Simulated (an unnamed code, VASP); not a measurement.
# Two plane-wave programs on TiAl5

Contents of INCAR:

```
SYSTEM = TiAl5
PREC = Accurate ; ENCUT = 600
EDIFF = 1E-6 ; ISMEAR = 0
SIGMA = 0.1 ; LREAL = .False.
LASPH = .True. ; NELM = 60
ALGO = Normal ; ISIF = 3
LWAVE = .False. ; LCHARG = .False.
GGA = PE ; IBRION = 2
NSW = 90 ; EDIFFG = -0.04
```

File KPOINTS:

```
regular mesh
0
Gamma
  6 6 2
  0 0 0
```

POSCAR

```
TiAl5
1.0
    2.8813866244      0.0000000000      0.0000000000
   -1.4406933122      2.4953540149      0.0000000000
    0.0000000000      0.0000000000     13.8892456798
Ti Al
1 5
Direct
    0.0000000000      0.0000000000      0.0000000000
    0.6666666667      0.3333333333      0.1651904066
    0.0000000000      0.0000000000      0.3294360820
    0.6666666667      0.3333333333      0.5000000000
    0.0000000000      0.0000000000      0.6705639180
    0.6666666667      0.3333333333      0.8348095934
```

Input for the unnamed code:

```yaml
crystal:
  lattice:
    - [2.8813866244, 0.0, 0.0]
    - [-1.4406933122, 2.4953540149, 0.0]
    - [0.0, 0.0, 13.8892456798]
  atoms:
    - { symbol: Ti, position: [0.0, 0.0, 0.0] }
    - { symbol: Al, position: [0.6666666667, 0.3333333333, 0.1651904066] }
    - { symbol: Al, position: [0.0, 0.0, 0.329436082] }
    - { symbol: Al, position: [0.6666666667, 0.3333333333, 0.5] }
    - { symbol: Al, position: [0.0, 0.0, 0.670563918] }
    - { symbol: Al, position: [0.6666666667, 0.3333333333, 0.8348095934] }
basis:
  ecutwfc: 420
kpoints:
  mp_grid: { grid: [6, 6, 2] }
hamiltonian:
  xc: pbe
scf:
  occupations: { method: gaussian, width: 0.1 }
  lower_state_search: "off"
output:
  forces: true
  stress: true
  eigenvalues: true
relax:
  adjacent_minimum: "off"
  f_tol: 0.04
  max_steps: 70
  cell: { stress_tol: 0.4 }
```

Change from the starting cell: species swapped into the Li5Mg type (P-6m2, No. 187).

Alike in both runs: task relaxation of cell and atoms; functional PBE; k mesh 6 × 6 × 2; occupations gaussian, width 0.1 eV; no spin polarisation.

```csv
,VASP,unnamed code
version,VASP 6.6.1,unnamed code
potentials or method,"VASP PAW PBE potentials, release 64 (Ti_sv, Al), cutoff 600 eV","scalar-relativistic, plane waves, PAW"
valence electrons in the cell,27,27
```

|  | VASP | unnamed code | unnamed code less VASP |
| --- | --- | --- | --- |
| gap on the k mesh at the Fermi level, each at its own relaxed structure (eV) | none | none | - |
| relaxed volume (Å³/atom) | 16.71 | 16.69 | -0.018 |
| relaxed length of the cell vector where the two differ most in proportion (Å) | 2.874 | 2.871 | -0.0026 |

A gap of «none» marks a metal or a gap that the smearing closes.

The k mesh is coarse, so the values compare programs but aren't converged. Noted on VASP's run: too few bands were computed for a metal, which may touch its energy and stress.

Time and hardware:

|  | unnamed code | VASP |
| --- | --- | --- |
| wall time | 13 s | not given |
| run on | 1 thread | 1 core |
| processor | Arm Neoverse V1 | Intel Xeon 8259CL |
| launch command | `dft run input.yaml --threads 1 --pin off --max-ram 2560MiB --backend cpu --events-out ev --progress --plain --runs-dir out` | `mpirun -np 1 vasp_std > vasp.out` |

Each time is that of a single run on a shared host, so it is rough. The unnamed code's time covers its whole relaxation, of 4 steps. The unnamed code was a development build. These times show the scale of the cost.

Checking the settings:

There is a warning in the output of the VASP run above:

```
Your highest band is occupied at some k-points! Unless you are
performing a calculation for an insulator or semiconductor, without
unoccupied bands, you have included TOO FEW BANDS!! Please increase
the parameter NBANDS in file INCAR to ensure that the highest band
is unoccupied at all k-points. It is always recommended to include
a few unoccupied bands to accelerate the convergence of
molecular-dynamics runs (even for insulators or semiconductors),
since the presence of unoccupied bands improves wavefunction
prediction and helps to suppress 'band-crossings'.
```

With 17 bands the highest one wasn't always empty. A run without an empty band can't tell whether further states should be occupied, and if they should, its results are off.

The run was repeated with this line in the INCAR, and nothing else changed:

```
NBANDS = 24
```

The warning no longer appears.

|  | first run | second run |
| --- | --- | --- |
| relaxed volume per atom (Å³) | 16.71 | 16.68 |
| relaxed length of the first cell vector (Å) | 2.874 | 2.872 |

Here the values hardly move, which could only be known by checking.

Both runs used VASP 6.6.1, the later one in a build with local bug fixes.
